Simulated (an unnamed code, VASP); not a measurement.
**AlGa2Sb3 in VASP and in the unnamed code**

```
Al Ga Sb
1.0
     3.55950    0.00000    0.00000
     0.00000    3.55950    0.00000
     0.00000    0.00000   10.77686
Al Ga Sb
1 2 3
Direct
  0.50000 0.50000 0.00000
  0.50000 0.50000 0.32482
  0.50000 0.50000 0.67518
  0.00000 0.00000 0.83907
  0.00000 0.00000 0.16093
  0.00000 0.00000 0.50000
```

Change from the starting cell: species swapped into the Li3Tl2Cd type (P4/mmm, No. 123).

Alike in both runs: task relaxation of cell and atoms; functional PBE; k mesh 10 × 10 × 4; occupations gaussian, width 0.1 eV; no spin polarisation.

```csv
,VASP,unnamed code
version,VASP 6.6.1,unnamed code
potentials or method,"VASP PAW PBE potentials, release 64 (Al, Ga_d, Sb)","scalar-relativistic, plane waves, PAW"
plane-wave cutoff (eV),600,420
valence electrons in the cell,44,74
```

```tsv
	VASP	unnamed code	unnamed code less VASP
gap on the k mesh at the Fermi level, each at its own relaxed structure (eV)	none	none	-
relaxed volume (Å³/atom)	23.44	23.55	+0.104
relaxed length of the cell vector where the two differ most in proportion (Å)	11.601	11.383	-0.2182
```

A gap of «none» marks a metal or a gap that the smearing closes. VASP's potentials hold 44 valence electrons a cell and the unnamed code's 74, so a difference there can come from the potentials and not from the codes.

Neither program's run includes spin-orbit coupling. Noted on VASP's run: too few bands were computed for a metal, which may touch its energy and stress.

Cost of the runs:

|  | VASP | unnamed code |
| --- | --- | --- |
| wall time | not given | 6.4 min |
| run on | 1 core | 1 thread |
| processor | Intel Xeon 6975P-C (Granite Rapids) | Intel Xeon at 2.7 GHz |
| launch command | `mpirun -np 1 vasp_std > vasp.out` | `dft run input.yaml --threads 1 --pin off --max-ram 2560MiB --backend cpu --events-out ev --progress --plain --runs-dir out` |

Each run was timed once on a host shared with other jobs, which can slow it. The unnamed code's time covers its whole relaxation, of 10 steps. The unnamed code was a development build.

Follow-up:

There is a warning in the output of the VASP run above:

```
Your highest band is occupied at some k-points! Unless you are
performing a calculation for an insulator or semiconductor, without
unoccupied bands, you have included TOO FEW BANDS!! Please increase
the parameter NBANDS in file INCAR to ensure that the highest band
is unoccupied at all k-points. It is always recommended to include
a few unoccupied bands to accelerate the convergence of
molecular-dynamics runs (even for insulators or semiconductors),
since the presence of unoccupied bands improves wavefunction
prediction and helps to suppress 'band-crossings'.
```

With 26 bands the highest one wasn't always empty. A run without an empty band can't tell whether further states should be occupied, and if they should, its results are off.

So the calculation was run again with this line in the INCAR, all else as before:

```
NBANDS = 37
```

The warning no longer appears.

|  | first run | second run |
| --- | --- | --- |
| relaxed volume per atom (Å³) | 23.44 | 23.41 |
| relaxed length of the third cell vector (Å) | 11.601 | 11.582 |

Here the values hardly move, which could only be known by checking.

Both runs used VASP 6.6.1, the later one in a build with local bug fixes.
